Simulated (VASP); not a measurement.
The system is MgO.

```
CELL_PARAMETERS angstrom
0.02669 2.13515 2.13515
2.13515 0.02669 2.13515
2.16184 2.16184 0.00000
ATOMIC_POSITIONS crystal
Mg 0.00000 0.00000 0.00000
O 0.50000 0.50000 0.50000
```

This cell differs from its parent crystal: strain +0.0250 x Voigt [0, 0, 0, 0, 0, 1].

Base run:

| Property | Result |
| --- | --- |
| Program | VASP 6.6.1 |
| Functional | LDA |
| Potentials or basis | VASP PAW LDA potentials, release 64 (Mg_sv, O) |
| Cutoff | 600 eV |
| k mesh | 10 × 10 × 10 |
| Occupations | gaussian, width 0.05 eV |
| Spin | no spin polarisation |

Its results: band gap on the k mesh 4.19 eV, direct; pressure -11.4 GPa.

Question: The run is repeated on the same cell with these changes: potentials or basis from VASP PAW LDA potentials, release 64 (Mg_sv, O) to VASP PAW LDA potentials, release 64 (Mg, O); cutoff from 600 eV to 520 eV; further incar settings from ALGO = Normal; EDIFF = 1e-06; NBANDS = 15 to ALGO = Normal; EDIFF = 1e-06; NBANDS = 11; valence electrons from 16 to 8. What comes out?

Answer: Band gap on the k mesh 4.17 eV, direct; pressure -13.2 GPa.

Caveats: the cutoff is under 1.25 times the usual one of these potentials, so pressure, stress and relaxed cells hold a basis-set (Pulay) error (some runs).


A closer look at the VASP input:

There is a fault in the input of one of the VASP runs behind these results (MgO, LDA, 10×10×10 mesh, Mg_sv). ENCUT = 600 eV leaves little margin over the default cutoff (ENMAX) of the Mg_sv potential. An incomplete basis shows most in the stress, where it acts as a false pressure (Pulay stress), and so also in a relaxed cell. The usual choice for stresses is about 1.3 times the largest ENMAX.

So the calculation was run again with this line in the INCAR, all else as before:

```
ENCUT = 650
```

|  | first run | second run |
| --- | --- | --- |
| pressure (GPa) | -11.43 | -11.76 |
| gap on the k mesh (eV) | 4.19 | 4.19 |

With the change the pressure falls by 0.33 GPa. As far as this setting goes, the second run's values are the better ones. The other settings and the input cell are as before, and weren't tested.

Both runs used VASP 6.6.1, the later one in a build with local bug fixes that don't change this comparison. The second took 32 s on one core of an Intel Xeon 6975P-C, on a shared host.

The runs were started with:

```sh
mpirun -np 1 vasp_std > vasp.out
```
